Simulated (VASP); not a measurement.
# TiTe2: interstitial Li from one void to a neighbouring one (continued)

Aim: the barrier for one hop in TiTe2: interstitial Li from one void to a neighbouring one. The start is a cell from a database of measured crystal structures.

Main program and level: VASP 6.6.1; PBE, no spin polarisation; plane waves and PAW (Te, Ti), in the first sound run; inputs show where later runs differ.

Most raw output is cut from this account.

## (4) Relax the end

The end state is relaxed in the same way, so that both ends share their errors.

INCAR is that of step 3.

POSCAR

```
LiTi8Te16
1.0
    7.5877981536      0.0000000000      0.0000000000
   -3.7938990768      6.5712259598      0.0000000000
    0.0000000000      0.0000000000     13.2271116712
Te Ti Li
16 8 1
Direct
    0.1685027004      0.3322826445      0.3695363208
    0.1656982440      0.3319764233      0.8729492232
    0.1646952426      0.8283697262      0.3699697566
    0.1700306243      0.8354022472      0.8708088206
    0.6673419698      0.3346894686      0.3724851469
    0.6693665915      0.3341139659      0.8716335132
    0.6675910068      0.8365465627      0.3683735030
    0.6663514165      0.8334337716      0.8696217049
    0.3332194566      0.1646844459      0.1295271581
    0.3340206044      0.1687032827      0.6300660496
    0.3330100030      0.6640013463      0.1259333827
    0.3377855591      0.6663279409      0.6271819603
    0.8334222806      0.1660840924      0.1295115802
    0.8334436855      0.1667085144      0.6271426248
    0.8329977020      0.6635200188      0.1292299574
    0.8350298982      0.6620261748      0.6244940503
    0.0055033310      0.0077547107     -0.0015134443
   -0.0024003126      0.0017925694      0.4987287904
   -0.0018635477      0.4989404794      0.0008044116
   -0.0006454221      0.5008457565      0.4997330736
    0.4972868997     -0.0009734143     -0.0014370479
    0.4983068883     -0.0034205679      0.4983474935
    0.5037593406      0.4998381300     -0.0000815023
    0.5007078589      0.4987190914      0.4996544440
    0.0015503881      0.5008595530      0.2482470901
```

KPOINTS is that of step 3.

The run is started by

```bash
$ mpirun -np 3 vasp_std
```

Elapsed: 3.8 min, on 3 MPI ranks; peak memory 1 GiB.

The steps of the relaxation:

```csv
step,energy less that of the first step (eV),largest force (eV/Å)
1,0.0000,0.6016
2,-0.0702,0.3928
3,-0.1180,0.2205
4,-0.1303,0.1339
5,-0.1388,0.1354
6,-0.1391,0.1568
7,-0.1478,0.0909
8,-0.1512,0.0855
9,-0.1514,0.1010
10,-0.1566,0.0837
11,-0.1578,0.0841
12,-0.1621,0.0568
13,-0.1641,0.0608
14,-0.1642,0.0681
15,-0.1669,0.0443
```

The atoms that moved most (Å):

```csv
atom,dx,dy,dz,length
Te16,-0.020,0.024,0.097,0.102
Te3,0.002,0.071,0.073,0.102
Te15,-0.040,0.039,-0.083,0.100
Te13,0.008,-0.041,-0.086,0.096
Te1,0.020,-0.016,0.082,0.086
Te2,0.000,0.010,-0.084,0.085
Ti23,-0.027,-0.035,-0.068,0.081
Ti22,0.038,0.004,0.071,0.081
```

Final coordinates:

```
Te Ti Li
1.0
     7.58780    0.00000    0.00000
    -3.79390    6.57123    0.00000
     0.00000    0.00000   13.22711
Te Ti Li
16 8 1
Direct
  0.16985 0.32978 0.37572
  0.16645 0.33343 0.86659
  0.17035 0.83920 0.37547
  0.16731 0.83210 0.86636
  0.66036 0.32959 0.37538
  0.66886 0.33434 0.86698
  0.66740 0.83296 0.37241
  0.66731 0.83317 0.86858
  0.33380 0.16646 0.12602
  0.33406 0.16610 0.62995
  0.34023 0.66991 0.12301
  0.33276 0.66604 0.63159
  0.83140 0.15992 0.12299
  0.83467 0.16780 0.63158
  0.83074 0.66943 0.12297
  0.83421 0.66573 0.63184
  0.00612 0.00193 0.99476
  0.99521 0.99646 0.50380
  0.00142 0.50007 0.99607
  0.99991 0.49974 0.50231
  0.49804 0.00290 0.99493
  0.50358 0.99717 0.50372
  0.49750 0.49450 0.99481
  0.50287 0.50475 0.50374
  0.00030 0.49975 0.24934
```

Numbers from this step:

```
electronic cycles       : 116
free energy (TOTEN)     : -132.0550 eV
energy at zero smearing : -132.0468 eV
```

The run ended after 15 ionic steps, 0.167 eV below its first step, once the forces on the free atoms met EDIFFG = -0.05.

## (5) Nudged elastic band

Images on a straight line between the ends relax across the path, while springs keep them spaced along it.

INCAR

```
SYSTEM = LiTi8Te16
PREC = Normal
ENCUT = 280
EDIFF = 1E-05
NELM = 120
ISMEAR = 1
SIGMA = 0.15
LREAL = Auto
ALGO = Fast
GGA = PE
NBANDS = 84
LASPH = .TRUE.
LWAVE = .FALSE.
LCHARG = .FALSE.
IMAGES = 3
SPRING = -5
IBRION = 1
POTIM = 0.3
NSW = 60
EDIFFG = -0.05
ISYM = 0
ISIF = 0
```

POSCAR

```
LiTi8Te16
1.0
    7.5877981536      0.0000000000      0.0000000000
   -3.7938990768      6.5712259598      0.0000000000
    0.0000000000      0.0000000000     13.2271116712
Te Ti Li
16 8 1
Direct
    0.1691395952      0.3399671089      0.3759449389
    0.1660607243      0.3316438286      0.8674554990
    0.1700795594      0.8306859952      0.3759957728
    0.1661962217      0.8342493574      0.8672887694
    0.6661617482      0.3338284931      0.3729620738
    0.6656296007      0.3325549593      0.8695451210
    0.6601889408      0.8304609731      0.3758549482
    0.6678418135      0.8335232078      0.8676581080
    0.3395126598      0.1692556427      0.1239457758
    0.3316806592      0.1661914372      0.6323543721
    0.3329304208      0.6663954814      0.1269398849
    0.3327606258      0.6675849972      0.6302750439
    0.8299587060      0.1697279223      0.1237765488
    0.8341529888      0.1665863614      0.6320724134
    0.8299710332      0.6596179207      0.1238926862
    0.8332071845      0.6678140594      0.6322418316
    0.9997199330      0.9996178159      0.9971173252
    0.9995472815      0.9999342699      0.5028864285
    0.0051201691      0.5027322250      0.9952638673
    0.9943035707      0.4980643848      0.5044032964
    0.4972695594      0.9937070007      0.9957386283
    0.5029820140      0.0061265321      0.5042406051
    0.4967017959      0.5020822821      0.9959112581
    0.5017573990      0.4972166087      0.5042426547
    0.0003146540      0.9999319486      0.2495944114
```

KPOINTS is that of step 4.

00/POSCAR

```
LiTi8Te16
1.0
    7.5877981536      0.0000000000      0.0000000000
   -3.7938990768      6.5712259598      0.0000000000
    0.0000000000      0.0000000000     13.2271116712
Te Ti Li
16 8 1
Direct
    0.1691395952      0.3399671089      0.3759449389
    0.1660607243      0.3316438286      0.8674554990
    0.1700795594      0.8306859952      0.3759957728
    0.1661962217      0.8342493574      0.8672887694
    0.6661617482      0.3338284931      0.3729620738
    0.6656296007      0.3325549593      0.8695451210
    0.6601889408      0.8304609731      0.3758549482
    0.6678418135      0.8335232078      0.8676581080
    0.3395126598      0.1692556427      0.1239457758
    0.3316806592      0.1661914372      0.6323543721
    0.3329304208      0.6663954814      0.1269398849
    0.3327606258      0.6675849972      0.6302750439
    0.8299587060      0.1697279223      0.1237765488
    0.8341529888      0.1665863614      0.6320724134
    0.8299710332      0.6596179207      0.1238926862
    0.8332071845      0.6678140594      0.6322418316
    0.9997199330      0.9996178159      0.9971173252
    0.9995472815      0.9999342699      0.5028864285
    0.0051201691      0.5027322250      0.9952638673
    0.9943035707      0.4980643848      0.5044032964
    0.4972695594      0.9937070007      0.9957386283
    0.5029820140      0.0061265321      0.5042406051
    0.4967017959      0.5020822821      0.9959112581
    0.5017573990      0.4972166087      0.5042426547
    0.0003146540      0.9999319486      0.2495944114
```

01/POSCAR

```
LiTi8Te16
1.0
    7.5877981536      0.0000000000      0.0000000000
   -3.7938990768      6.5712259598      0.0000000000
    0.0000000000      0.0000000000     13.2271116712
Te Ti Li
16 8 1
Direct
    0.1693176161      0.3374210557      0.3758880772
    0.1661570974      0.3320892044      0.8672400709
    0.1701460697      0.8328144534      0.3758650584
    0.1664735970      0.8337126556      0.8670561482
    0.6647122591      0.3327683540      0.3735673486
    0.6664369467      0.3330011735      0.8689034735
    0.6619905495      0.8310858987      0.3749935494
    0.6677085252      0.8334343144      0.8678896580
    0.3380848511      0.1685555109      0.1244641899
    0.3322761868      0.1661687748      0.6317523282
    0.3347546999      0.6672736830      0.1259575588
    0.3327598368      0.6671993929      0.6306041276
    0.8303195098      0.1672755490      0.1235804112
    0.8342825322      0.1668887421      0.6319500332
    0.8301638477      0.6620713434      0.1236631595
    0.8334573883      0.6672924958      0.6321415808
    1.0013209514      1.0001969261      0.9965275274
    0.9984639701      0.9990661950      0.5031150092
    0.0041944963      0.5020669650      0.9954663086
    0.9957048877      0.4984830249      0.5038802984
    0.4974630975      0.9960064202      0.9955365090
    0.5031322936      0.0038863369      0.5041111516
    0.4969024868      0.5001879568      0.9956353318
    0.5020355759      0.4990991700      0.5041181766
    0.0003104736      1.1248867471      0.2495316264
```

02/POSCAR

```
LiTi8Te16
1.0
    7.5877981536      0.0000000000      0.0000000000
   -3.7938990768      6.5712259598      0.0000000000
    0.0000000000      0.0000000000     13.2271116712
Te Ti Li
16 8 1
Direct
    0.1694956370      0.3348750026      0.3758312156
    0.1662534704      0.3325345802      0.8670246428
    0.1702125800      0.8349429116      0.3757343441
    0.1667509723      0.8331759538      0.8668235270
    0.6632627700      0.3317082150      0.3741726235
    0.6672442928      0.3334473877      0.8682618260
    0.6637921582      0.8317108244      0.3741321506
    0.6675752369      0.8333454209      0.8681212080
    0.3366570424      0.1678553790      0.1249826040
    0.3328717145      0.1661461124      0.6311502843
    0.3365789790      0.6681518846      0.1249752326
    0.3327590478      0.6668137886      0.6309332112
    0.8306803136      0.1648231758      0.1233842737
    0.8344120756      0.1671911228      0.6318276530
    0.8303566622      0.6645247661      0.1234336328
    0.8337075921      0.6667709322      0.6320413299
    1.0029219698      1.0007760362      0.9959377296
    0.9973806586      0.9981981200      0.5033435899
    0.0032688236      0.5014017051      0.9956687500
    0.9971062048      0.4989016650      0.5033573004
    0.4976566356      0.9983058398      0.9953343896
    0.5032825732      0.0016461418      0.5039816982
    0.4971031776      0.4982936315      0.9953594054
    0.5023137528      0.5009817314      0.5039936986
    0.0003062932      1.2498415456      0.2494688413
```

03/POSCAR

```
LiTi8Te16
1.0
    7.5877981536      0.0000000000      0.0000000000
   -3.7938990768      6.5712259598      0.0000000000
    0.0000000000      0.0000000000     13.2271116712
Te Ti Li
16 8 1
Direct
    0.1696736580      0.3323289494      0.3757743539
    0.1663498435      0.3329799560      0.8668092147
    0.1702790904      0.8370713699      0.3756036298
    0.1670283475      0.8326392521      0.8665909059
    0.6618132808      0.3306480760      0.3747778983
    0.6680516388      0.3338936019      0.8676201785
    0.6655937670      0.8323357500      0.3732707519
    0.6674419486      0.8332565274      0.8683527579
    0.3352292336      0.1671552472      0.1255010182
    0.3334672422      0.1661234501      0.6305482404
    0.3384032580      0.6690300861      0.1239929064
    0.3327582588      0.6664281842      0.6312622948
    0.8310411173      0.1623708025      0.1231881362
    0.8345416191      0.1674935036      0.6317052727
    0.8305494767      0.6669781888      0.1232041061
    0.8339577959      0.6662493687      0.6319410790
    1.0045229882      1.0013551464      0.9953479317
    0.9962973472      0.9973300450      0.5035721706
    0.0023431508      0.5007364452      0.9958711914
    0.9985075218      0.4993203050      0.5028343024
    0.4978501736      1.0006052593      0.9951322702
    0.5034328529     -0.0005940534      0.5038522448
    0.4973038685      0.4963993061      0.9950834790
    0.5025919297      0.5028642928      0.5038692205
    0.0003021128      1.3747963440      0.2494060562
```

04/POSCAR

```
LiTi8Te16
1.0
    7.5877981536      0.0000000000      0.0000000000
   -3.7938990768      6.5712259598      0.0000000000
    0.0000000000      0.0000000000     13.2271116712
Te Ti Li
16 8 1
Direct
    0.1698516789      0.3297828962      0.3757174922
    0.1664462166      0.3334253318      0.8665937866
    0.1703456007      0.8391998281      0.3754729154
    0.1673057228      0.8321025503      0.8663582847
    0.6603637917      0.3295879369      0.3753831732
    0.6688589848      0.3343398161      0.8669785310
    0.6673953757      0.8329606756      0.3724093531
    0.6673086603      0.8331676340      0.8685843079
    0.3338014249      0.1664551154      0.1260194323
    0.3340627698      0.1661007877      0.6299461965
    0.3402275371      0.6699082877      0.1230105803
    0.3327574698      0.6660425799      0.6315913785
    0.8314019211      0.1599184292      0.1229919986
    0.8346711625      0.1677958843      0.6315828925
    0.8307422912      0.6694316115      0.1229745794
    0.8342079997      0.6657278051      0.6318408282
    1.0061240066      1.0019342566      0.9947581339
    0.9952140358      0.9964619701      0.5038007513
    0.0014174780      0.5000711852      0.9960736327
    0.9999088388      0.4997389451      0.5023113044
    0.4980437117      1.0029046788      0.9949301509
    0.5035831325     -0.0028342485      0.5037227913
    0.4975045594      0.4945049808      0.9948075527
    0.5028701066      0.5047468541      0.5037447424
    0.0002979324      1.4997511425      0.2493432712
```

The run is started by

```bash
$ mpirun -np 3 vasp_std
```

Elapsed: 29 min, on 3 MPI ranks; peak memory 0.9 GiB.

The band used up its steps before its forces met the threshold, so no barrier is taken from it.

## (6) Results

| Property | Result |
| --- | --- |
| result | none |

The session ends without its result: «nudged elastic band» used up its steps.

## Converging the band

The elastic band in step 5 stopped after 60 ionic steps without meeting its force threshold of 0.05 eV/Å, because NSW = 60 allowed no more. The sign is a missing line: its log doesn't end with «reached required accuracy». So its path isn't yet the one of least energy.

The first run and the new tries:

| run | outcome | wall time |
| --- | --- | --- |
| first run | not converged after 60 ionic steps | 29 min |
| more ionic steps | converged after 225 ionic steps | 51 min |

The first run was on 3 MPI ranks of AMD EPYC 9R45 (Zen 5), shared host. The rerun used another build of VASP 6.6.1, on 15 MPI ranks of AMD EPYC (Zen 3) in a virtual machine, shared host. The input that worked differs from the first in these lines:

```diff
-NSW = 60
+NSW = 300
+KPAR = 5
```

KPAR shares the k points among the ranks. Started by `mpirun -np 15 vasp_std`, it ends with:

```text
DAV:   1    -0.131733398596E+03    0.43203E-04   -0.52100E-04  1808   0.562E-02    0.258E-02
RMM:   2    -0.131733410226E+03   -0.11630E-04   -0.65303E-05  1663   0.258E-02    0.262E-02
RMM:   3    -0.131733402767E+03    0.74590E-05   -0.28592E-05  1193   0.214E-02
 225 F= -.13173340E+03 E0= -.13172697E+03  d E =0.367474E-04
 BRION: g(F)=  0.208E-02 g(S)=  0.000E+00 retain N= 12 mean eig= 3.49
 eig:   7.264  7.264  7.126  7.126  6.711  1.146  1.088  1.088  0.068  0.778
 reached required accuracy - stopping structural energy minimisation
```

The images between the ends now lie at +0.319, +0.970 and +0.321 eV from the start, where the unfinished band had +0.338, +0.981 and +0.340 eV.

[Lines on the potential files, build, host, timing and source positions are cut from VASP's logs without a mark.]

[Logs are printed without paths, hosts, clocks, repeated set-up lines and the standing remarks that a program may print on its own settings, such as how far it seeks lower states.]

[Hosts, paths, dates, database ids (printed as entryN), source tags and the programs' standing remarks are cut or masked in the printed files.]

[Runs that stopped without an error message from VASP are left out.]
